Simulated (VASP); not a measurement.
## WS2 (Tungstenite): a GW gap and what it depends on

Aim: test the GW correction to the gap of WS2 (Tungstenite). The starting structure is a measured crystal structure from the Crystallography Open Database. The atoms were first relaxed with LDA in that cell, in a run that isn't shown, and the relaxed structure is the one below.

Main program and level: VASP 6.6.1; GW on LDA orbitals, with plane waves and PAW data sets made for GW.

**1. The structure**

Symmetry: P6_3/mmc, No. 194, hexagonal system. The conventional cell has a = 3.153 Å, b = 3.153 Å, c = 12.323 Å, α = 90.00°, β = 90.00°, γ = 120.00°. Nearest to W lie 6 S at 2.39 Å. Nearest to S lie 3 W at 2.39 Å. Farther neighbours and most contacts between anions are not listed.

**2. G0W0 (response cutoff 100 eV, 6×6×1 mesh)**

It reads the orbitals and their derivatives (WAVECAR and WAVEDER) of a run with the empty bands, which follows a ground-state run; neither is shown.

INCAR reads:

```
SYSTEM = WS2
PREC = Accurate
ENCUT = 340
ISMEAR = 0
SIGMA = 0.01
LREAL = .FALSE.
GGA = CA
NBANDS = 256
LASPH = .TRUE.
ALGO = EVGW0
NELMGW = 1
ENCUTGW = 100
NOMEGA = 40
PRECFOCK = Fast
NBANDSGW = 48
LWAVE = .FALSE.
LCHARG = .FALSE.
```

POSCAR reads:

```
WS2
1.0
    3.1532000000      0.0000000000      0.0000000000
   -1.5766000000      2.7307513032      0.0000000000
    0.0000000000      0.0000000000     12.3230000000
W S
2 4
Direct
    0.6666666667      0.3333333333      0.7500000000
    0.3333333333      0.6666666667      0.2500000000
    0.6666666667      0.3333333333      0.3760628225
    0.3333333333      0.6666666667      0.8760628225
    0.6666666667      0.3333333333      0.1239371775
    0.3333333333      0.6666666667      0.6239371775
```

KPOINTS reads:

```
Automatic mesh
0
Gamma
6 6 1
0 0 0
```

The projector-augmented-wave data sets are W_sv_GW and S_GW (LDA family, release 64).

On the command line:

```console
> mpirun -np 16 vasp_std
```

Output:

```text
[banner, memory and clock lines left out]
running   16 mpi-ranks, on    1 nodes
 distrk:  each k-point on   16 cores,    1 groups
 distr:  one band on    1 cores,   16 groups

 POSCAR found type information on POSCAR W S
 POSCAR found :  2 types and       6 ions
|                                                                             |
|           W    W    AA    RRRRR   N    N  II  N    N   GGGG   !!!           |
|           W    W   A  A   R    R  NN   N  II  NN   N  G    G  !!!           |
|           W    W  A    A  R    R  N N  N  II  N N  N  G       !!!           |
|           W WW W  AAAAAA  RRRRR   N  N N  II  N  N N  G  GGG   !            |
|           WW  WW  A    A  R   R   N   NN  II  N   NN  G    G                |
|           W    W  A    A  R    R  N    N  II  N    N   GGGG   !!!           |
|                                                                             |
|     For optimal performance we recommend to set                             |
|       NCORE = 2 up to number-of-cores-per-socket                            |
|     NCORE specifies how many cores store one orbital (NPAR=cpu/NCORE).      |
|     This setting can greatly improve the performance of VASP for DFT.       |
|     The default, NCORE=1 might be grossly inefficient on modern             |
|     multi-core architectures or massively parallel machines. Do your [...]  |
|     Unfortunately you need to use the default for GW and RPA                |
|     calculations (for HF NCORE is supported but not extensively tested      |
|     yet).                                                                   |
|                                                                             |

|                                                                             |
|           W    W    AA    RRRRR   N    N  II  N    N   GGGG   !!!           |
|           W    W   A  A   R    R  NN   N  II  NN   N  G    G  !!!           |
|           W    W  A    A  R    R  N N  N  II  N N  N  G       !!!           |
|           W WW W  AAAAAA  RRRRR   N  N N  II  N  N N  G  GGG   !            |
|           WW  WW  A    A  R   R   N   NN  II  N   NN  G    G                |
|           W    W  A    A  R    R  N    N  II  N    N   GGGG   !!!           |
|                                                                             |
|     The default for ENCUTGWSOFT is different in this version of VASP.       |
|     please manually set ENCUTGWSOFT =100 in the INCAR file.                 |
|                                                                             |

 LDA part: xc-table for (Slater(with rela. corr.)+CA(PZ))
 , standard interpolation
 found WAVECAR, reading the header
 POSCAR, INCAR and KPOINTS ok, starting setup
 FFT: planning ... GRIDC
 FFT: planning ... GRID_SOFT
 FFT: planning ... GRID
 reading WAVECAR
 the WAVECAR file was read successfully
 initial charge from wavefunction
 available memory per node:     39.96 GB, setting MAXMEM to     40923

 The Fermi energy was updated, please check that it is located mid-gap
 values below the HOMO (VB) or above the LUMO (CB) will cause erroneous energies
 E-fermi :   8.1619

 calculate exact exchange contribution
 the WAVEDER file was read successfully
|                                                                             |
|           W    W    AA    RRRRR   N    N  II  N    N   GGGG   !!!           |
|           W    W   A  A   R    R  NN   N  II  NN   N  G    G  !!!           |
|           W    W  A    A  R    R  N N  N  II  N N  N  G       !!!           |
|           W WW W  AAAAAA  RRRRR   N  N N  II  N  N N  G  GGG   !            |
|           WW  WW  A    A  R   R   N   NN  II  N   NN  G    G                |
|           W    W  A    A  R    R  N    N  II  N    N   GGGG   !!!           |
|                                                                             |
|     Automatic setting of frequency mesh for GW failed. Frequency mesh       |
|     properly not suitable for determining QP energies. Consider             |
|     increasing number of kpoints.                                           |
|                                                                             |

energies w=
    0.000    0.000    1.311    0.000    2.615    0.000    3.904    0.000
    5.173    0.000    6.418    0.000    7.637    0.000    8.829    0.000
    9.995    0.000   11.137    0.000   12.259    0.000   13.365    0.000
   14.460    0.000   15.548    0.000   16.636    0.000   17.731    0.000
   18.839    0.000   19.968    0.000   21.127    0.000   22.326    0.000
   23.576    0.000   24.890    0.000   26.284    0.000   27.776    0.000
   29.389    0.000   31.152    0.000   33.101    0.000   35.282    0.000
   37.756    0.000   40.604    0.000   43.937    0.000   47.911    0.000
   52.752    0.000   58.804    0.000   66.603    0.000   77.049    0.000
   91.765    0.000  114.010    0.000  151.422    0.000  227.114    0.000
 responsefunction array rank=     272
 LDA part: xc-table for (Slater(with rela. corr.)+CA(PZ))
 , standard interpolation

 min. memory requirement per mpi rank    151.7 MB, per node   2426.5 MB

 allocating   3 responsefunctions rank=   272
 shmem allocating  40 responsefunctions rank=   272
 response function shared by NCSHMEM nodes    1
 Doing            3  frequencies on each core in blocks of           40
NQ=   1    0.0000    0.0000    0.0000,
|.........|.........|.........|.........|.........|.........|.........|.........
 performed        602000 updates of chi_q(r,r)
[... 13 lines left out ...]
NQ=   5    0.1667    0.1667    0.0000,
|.........|.........|.........|.........|.........|.........|.........|.........
 performed       4951000 updates of chi_q(r,r)
 total number of BLAS operations       2414.40 Gflops
NQ=   6    0.3333    0.1667    0.0000,
|.........|.........|.........|.........|.........|.........|.........|.........
 performed       6266000 updates of chi_q(r,r)
 total number of BLAS operations       2990.56 Gflops
NQ=   7    0.3333    0.3333    0.0000,
|.........|.........|.........|.........|.........|.........|.........|.........
 performed       6991000 updates of chi_q(r,r)
 total number of BLAS operations       3324.86 Gflops
 resolving degeneracies of screened two electron integrals

 calculate QP shifts <psi_nk| G(iteration)W_0 |psi_nk>: iteration 1
 entering main loop
```

It took 1.8 min on 16 MPI ranks of Intel Xeon Platinum 8375C at 2.90GHz (Ice Lake), shared host; peak memory 3.6 GiB.

The logs omit lines about the potential files and the build; timing stands in the text.

From OUTCAR (step 2):

```text
ion  position               nearest neighbor table
   1  0.667  0.333  0.750-   4 2.39   6 2.39   4 2.39   6 2.39   4 2.39   6 2.39
   2  0.333  0.667  0.250-   3 2.39   5 2.39   3 2.39   5 2.39   3 2.39   5 2.39
   3  0.667  0.333  0.376-   2 2.39   2 2.39   2 2.39
   4  0.333  0.667  0.876-   1 2.39   1 2.39   1 2.39
   5  0.667  0.333  0.124-   2 2.39   2 2.39   2 2.39
   6  0.333  0.667  0.624-   1 2.39   1 2.39   1 2.39

  LATTYP: Found a hexagonal cell.
 ALAT       =     3.1532000000
 C/A-ratio  =     3.9080933655

 Subroutine GETGRP returns: Found 24 space group operations
 (whereof 12 operations were pure point group operations)

The static configuration has the point symmetry D_3d.
 The point group associated with its full space group is D_6h.

 Found      7 irreducible k-points:

   k-points           NKPTS =      7   k-points in BZ     NKDIM =     36   number of bands    NBANDS=    256

   dimension x,y,z NGX =    20 NGY =   20 NGZ =   80
   dimension x,y,z NGXF=    40 NGYF=   40 NGZF=  160

   ENCUT  =  340.0 eV  24.99 Ry    5.00 a.u.   4.74  4.74 18.53*2*pi/ulx,y,z

   NELECT =      52.0000    total number of electrons

  energy-cutoff  :      340.00
  volume of cell :      106.11
      direct lattice vectors                 reciprocal lattice vectors
     3.153200000  0.000000000  0.000000000     0.317138145  0.183099794  0.000000000
    -1.576600000  2.730751303  0.000000000     0.000000000  0.366199587  0.000000000
     0.000000000  0.000000000 12.323000000     0.000000000  0.000000000  0.081149071

 k-points in reciprocal lattice and weights: Automatic mesh
   0.00000000  0.00000000  0.00000000       0.028
   0.16666667 -0.00000000  0.00000000       0.167
   0.33333333 -0.00000000  0.00000000       0.167
   0.50000000 -0.00000000  0.00000000       0.083
   0.16666667  0.16666667  0.00000000       0.167
   0.33333333  0.16666667  0.00000000       0.333
   0.33333333  0.33333333  0.00000000       0.056

 E-fermi :   8.1619

 QP shifts <psi_nk| G(iteration)W_0 |psi_nk>: iteration 1
 for sc-GW calculations column KS-energies equals QP-energies in previous step
 and V_xc(KS)=  KS-energies - (<T + V_ion + V_H > + <T+V_H+V_ion>^1  + <V_x>^1)
 k-point   1 :       0.0000    0.0000    0.0000
  band No.  KS-energies  QP-energies   sigma(KS)   V_xc(KS)     V^pw_x(r,r')   Z            occupation Imag(sigma)
    ...
     23       5.3808       5.3387     -15.5597     -15.5058     -17.2449       0.7803       2.0000       0.3254
     24       6.2037       5.8881     -14.2986     -13.8933     -16.3573       0.7787       2.0000       0.3535
     25       6.4332       6.4654     -14.2790     -14.3200     -15.3277       0.7848       2.0000       0.2622
     26       7.7070       7.8292     -15.2957     -15.4523     -15.8912       0.7804       2.0000       0.1740
     27       9.9493      10.8295     -14.0324     -15.1534     -10.3007       0.7852       0.0000      -0.3740
     28       9.9493      10.8295     -14.0324     -15.1534     -10.3007       0.7852       0.0000      -0.3740
     29       9.9565      10.8291     -13.9544     -15.0657     -10.2007       0.7851       0.0000      -0.3760
     30       9.9565      10.8291     -13.9544     -15.0657     -10.2007       0.7851       0.0000      -0.3760
    ...

 k-point   2 :       0.1667   -0.0000    0.0000
  band No.  KS-energies  QP-energies   sigma(KS)   V_xc(KS)     V^pw_x(r,r')   Z            occupation Imag(sigma)
    ...
     23       5.3450       5.0623     -14.2260     -13.8641     -16.2951       0.7810       2.0000       0.3688
     24       6.2791       5.9755     -14.3148     -13.9253     -16.3264       0.7794       2.0000       0.3428
     25       6.3941       6.4341     -14.6494     -14.7006     -15.7795       0.7827       2.0000       0.2702
     26       6.8390       6.8984     -14.9376     -15.0136     -15.9006       0.7810       2.0000       0.2359
     27       9.2300       9.9803     -13.4915     -14.4468      -9.9414       0.7855       0.0000      -0.3489
     28       9.6968      10.4921     -14.0865     -15.1035     -10.5489       0.7820       0.0000      -0.3677
     29       9.7729      10.6837     -13.9624     -15.1152     -10.1114       0.7901       0.0000      -0.3738
     30       9.9276      10.7473     -14.2896     -15.3400     -10.6149       0.7804       0.0000      -0.3932
    ...

 k-point   3 :       0.3333   -0.0000    0.0000
  band No.  KS-energies  QP-energies   sigma(KS)   V_xc(KS)     V^pw_x(r,r')   Z            occupation Imag(sigma)
    ...
     23       5.4387       5.1072     -14.3614     -13.9334     -16.6591       0.7746       2.0000       0.4080
     24       5.4642       5.2840     -14.9238     -14.6926     -16.9357       0.7793       2.0000       0.3587
     25       5.5913       5.5481     -14.2374     -14.1824     -15.6615       0.7851       2.0000       0.3277
     26       5.8848       5.8626     -14.5812     -14.5529     -15.9634       0.7840       2.0000       0.3107
     27       9.2910      10.1023     -13.7877     -14.8197     -10.0476       0.7862       0.0000      -0.3714
     28       9.5398      10.4406     -14.9042     -16.0573     -11.1372       0.7812       0.0000      -0.3865
     29       9.7030      10.6132     -15.0384     -16.2048     -11.2174       0.7803       0.0000      -0.3993
     30      10.1001      10.9781     -14.4421     -15.5637     -10.5174       0.7828       0.0000      -0.4243
    ...

 k-point   4 :       0.5000   -0.0000    0.0000
  band No.  KS-energies  QP-energies   sigma(KS)   V_xc(KS)     V^pw_x(r,r')   Z            occupation Imag(sigma)
    ...
     23       5.6859       5.4357     -14.4357     -14.1154     -16.4441       0.7813       2.0000       0.3464
     24       5.8771       5.6479     -14.6059     -14.3128     -16.5742       0.7817       2.0000       0.3363
     25       5.9642       5.7832     -13.8032     -13.5740     -15.3026       0.7894       2.0000       0.3054
     26       6.1393       6.0371     -14.2537     -14.1238     -15.6511       0.7869       2.0000       0.2936
     27       9.8933      10.9148     -15.8832     -17.1960     -11.7839       0.7781       0.0000      -0.4415
     28       9.9382      10.9604     -15.9009     -17.2151     -11.7729       0.7778       0.0000      -0.4475
     29      10.2146      11.1453     -14.6261     -15.8155     -10.4388       0.7825       0.0000      -0.4677
     30      10.5036      11.4925     -15.5345     -16.8038     -11.2174       0.7791       0.0000      -0.5014
    ...

[... 3 further parts left out ...]
```

G0W0 (response cutoff 100 eV, 6×6×1 mesh): the quasiparticle gap on this mesh is 1.510 eV, +0.600 eV from the LDA gap on the same points, with 256 bands.

**3. G0W0 (response cutoff 160 eV, 6×6×1 mesh)**

It reads the orbitals and their derivatives (WAVECAR and WAVEDER) of a run with the empty bands, which follows a ground-state run; neither is shown.

INCAR, as its differences from that of step 2:

```diff
@@ -7,3 +7,3 @@
 GGA = CA
-NBANDS = 256
+NBANDS = 496
 LASPH = .TRUE.
@@ -11,3 +11,3 @@
 NELMGW = 1
-ENCUTGW = 100
+ENCUTGW = 160
 NOMEGA = 40
```

POSCAR is that of step 2.

KPOINTS is that of step 2.

On the command line:

```console
> mpirun -np 16 vasp_std
```

Output:

```text
[banner, memory and clock lines left out]
running   16 mpi-ranks, on    1 nodes
[...]
[... a notice as in an earlier step ...]

|                                                                             |
|           W    W    AA    RRRRR   N    N  II  N    N   GGGG   !!!           |
|           W    W   A  A   R    R  NN   N  II  NN   N  G    G  !!!           |
|           W    W  A    A  R    R  N N  N  II  N N  N  G       !!!           |
|           W WW W  AAAAAA  RRRRR   N  N N  II  N  N N  G  GGG   !            |
|           WW  WW  A    A  R   R   N   NN  II  N   NN  G    G                |
|           W    W  A    A  R    R  N    N  II  N    N   GGGG   !!!           |
|                                                                             |
|     The default for ENCUTGWSOFT is different in this version of VASP.       |
|     please manually set ENCUTGWSOFT =160 in the INCAR file.                 |
|                                                                             |

[...]
total number of BLAS operations       6724.65 Gflops
NQ=   3    0.3333   -0.0000    0.0000,
|.........|.........|.........|.........|.........|.........|.........|.........
 performed       5829000 updates of chi_q(r,r)
 total number of BLAS operations      11122.35 Gflops
NQ=   4    0.5000   -0.0000    0.0000,
|.........|.........|.........|.........|.........|.........|.........|.........
 performed       7518000 updates of chi_q(r,r)
 total number of BLAS operations      14367.18 Gflops
NQ=   5    0.1667    0.1667    0.0000,
|.........|.........|.........|.........|.........|.........|.........|.........
 performed       9826000 updates of chi_q(r,r)
 total number of BLAS operations      18639.63 Gflops
NQ=   6    0.3333    0.1667    0.0000,
|.........|.........|.........|.........|.........|.........|.........|.........
 performed      12420000 updates of chi_q(r,r)
 total number of BLAS operations      23622.21 Gflops
NQ=   7    0.3333    0.3333    0.0000,
|.........|.........|.........|.........|.........|.........|.........|.........
 performed      13871000 updates of chi_q(r,r)
 total number of BLAS operations      26330.66 Gflops
 resolving degeneracies of screened two electron integrals

 calculate QP shifts <psi_nk| G(iteration)W_0 |psi_nk>: iteration 1
 entering main loop
[key lines of the parts left out:]
E-fermi :   8.1619
```

It took 4.2 min on 16 MPI ranks; peak memory 6.1 GiB.

OUTCAR, selected parts (step 3):

```text
 QP shifts <psi_nk| G(iteration)W_0 |psi_nk>: iteration 1
 for sc-GW calculations column KS-energies equals QP-energies in previous step
 and V_xc(KS)=  KS-energies - (<T + V_ion + V_H > + <T+V_H+V_ion>^1  + <V_x>^1)
 k-point   1 :       0.0000    0.0000    0.0000
  band No.  KS-energies  QP-energies   sigma(KS)   V_xc(KS)     V^pw_x(r,r')   Z            occupation Imag(sigma)
    ...
     23       5.3808       5.0753     -15.8983     -15.5058     -17.2449       0.7783       2.0000       0.3242
     24       6.2037       5.6342     -14.6265     -13.8933     -16.3573       0.7767       2.0000       0.3538
     25       6.4332       6.2666     -14.5327     -14.3200     -15.3277       0.7833       2.0000       0.2618
     26       7.7070       7.5848     -15.6096     -15.4523     -15.8912       0.7768       2.0000       0.1733
     27       9.9493      10.5881     -14.3365     -15.1534     -10.3007       0.7821       0.0000      -0.3701
     28       9.9493      10.5881     -14.3365     -15.1534     -10.3007       0.7821       0.0000      -0.3701
     29       9.9565      10.5887     -14.2574     -15.0657     -10.2007       0.7821       0.0000      -0.3722
     30       9.9565      10.5887     -14.2574     -15.0657     -10.2007       0.7821       0.0000      -0.3722
    ...

[... 1 part as in an earlier step ...]

[... 2 further parts left out ...]
[key lines of the parts left out:]
E-fermi :   8.1619
```

G0W0 (response cutoff 160 eV, 6×6×1 mesh): the quasiparticle gap on this mesh is 1.556 eV, +0.647 eV from the LDA gap on the same points, with 496 bands.

**Going back to the frequency grid**

The log of the run of step 2 flags a fault:

```text
|     Automatic setting of frequency mesh for GW failed. Frequency mesh       |
|     properly not suitable for determining QP energies. Consider             |
|     increasing number of kpoints.                                           |
```

With NOMEGA = 40 and the range left to VASP, the grid reaches 227 eV, and near 10 eV its points lie 1.14 eV apart. Its first step, 1.31 eV, is too large beside a starting gap of 0.91 eV. The warning suggests more k points, but the grid itself can be refined on the same mesh. Unless CSHIFT is set, fewer frequencies also mean a wider broadening of the response, and a wide broadening shifts the quasiparticle levels.

The rerun takes more frequencies, sets the end of the grid's dense part (OMEGAMAX), and fixes CSHIFT so that grid and broadening can be tested one at a time. After a fresh ground state and empty bands, the GW step runs with these changes:

```diff
-NOMEGA = 40
+NOMEGA = 384
+MAXMEM = 1400
+OMEGAMAX = 30
+CSHIFT = 0.2
```

MAXMEM only caps each rank's memory. Started by `mpirun -np 8 vasp_std`, it gives these band edges in OUTCAR:

```text
 k-point   1 :       0.0000    0.0000    0.0000
  band No.  KS-energies  QP-energies   sigma(KS)   V_xc(KS)     V^pw_x(r,r')   Z            occupation Imag(sigma)
    ...
     26       7.7070       7.8761     -15.2293     -15.4523     -15.8912       0.7587       2.0000       0.0141
    ...
 k-point   5 :       0.1667    0.1667    0.0000
  band No.  KS-energies  QP-energies   sigma(KS)   V_xc(KS)     V^pw_x(r,r')   Z            occupation Imag(sigma)
    ...
     27       8.6168       9.1760     -13.3616     -14.0900      -9.8098       0.7677       0.0000      -0.0366
```

One finer run alone wouldn't show convergence, so it is part of a series:

| run | NOMEGA | OMEGAMAX (eV) | CSHIFT (eV) | spacing near 10 eV (eV) | grid warning | gap (eV) | wall time |
| --- | --- | --- | --- | --- | --- | --- | --- |
| first run | 40 | default | default | 1.14 | yes | 1.510 | 1.8 min |
| the same again | 40 | default | default | 1.14 | yes | 1.510 | 6 min |
| test | 192 | 30 | 0.4 | 0.30 | no | 1.310 | 8.1 min |
| test | 192 | 30 | 0.2 | 0.30 | no | 1.300 | 6.9 min |
| rerun | 384 | 30 | 0.2 | 0.15 | no | 1.300 | 4.1 min |

Doubling the grid from 192 to 384 points moves the gap by under 1 meV, and the warning is gone. Halving the broadening from 0.4 to 0.2 eV moves it by 10 meV. So the frequency integration is now good to about 0.02 eV. The first run was on 16 MPI ranks of Intel Xeon Platinum 8375C at 2.90GHz (Ice Lake), shared host. The new runs used another build of VASP 6.6.1, on 8 MPI ranks of AMD EPYC (Zen 4) in a virtual machine, shared host.

Each of these GW runs was repeated in this way:

| run | first gap (eV) | rerun (eV) | change (eV) | direct gap (eV) | NOMEGA | last doubling (eV) | wall time, on various hosts |
| --- | --- | --- | --- | --- | --- | --- | --- |
| G0W0 on LDA, 256 bands, ENCUTGW 100 eV (step 2) | 1.510 | 1.300 | -0.210 | 2.461 → 2.255 | 40 → 384 | 0.000 | 1.8 min (16 ranks) → 4.1 min (8 ranks) |
| G0W0 on LDA, 496 bands, ENCUTGW 160 eV (step 3) | 1.556 | 1.349 | -0.208 | 2.465 → 2.262 | 40 → 384 | -0.004 | 4.2 min (16 ranks) → 4.6 min (16 ranks) |

The coarse grids put every gap about 0.21 eV too high. The reruns' values replace them. Differences between these gaps change by up to 0.002 eV. Anything else that rests on VASP's first quasiparticle levels still carries the first grid's error. The reruns keep the bands, response cutoff and k mesh of the first, so they say nothing about convergence in those.

(Part 1 of 2 ends here.)

[Lines on the potential files, build, host, timing and source positions are cut from VASP's logs without a mark.]

[Logs are printed without paths, hosts, clocks, repeated set-up lines and the standing remarks that a program may print on its own settings, such as how far it seeks lower states.]

[Hosts, paths, dates, database ids (printed as entryN), source tags and the programs' standing remarks are cut or masked in the printed files.]
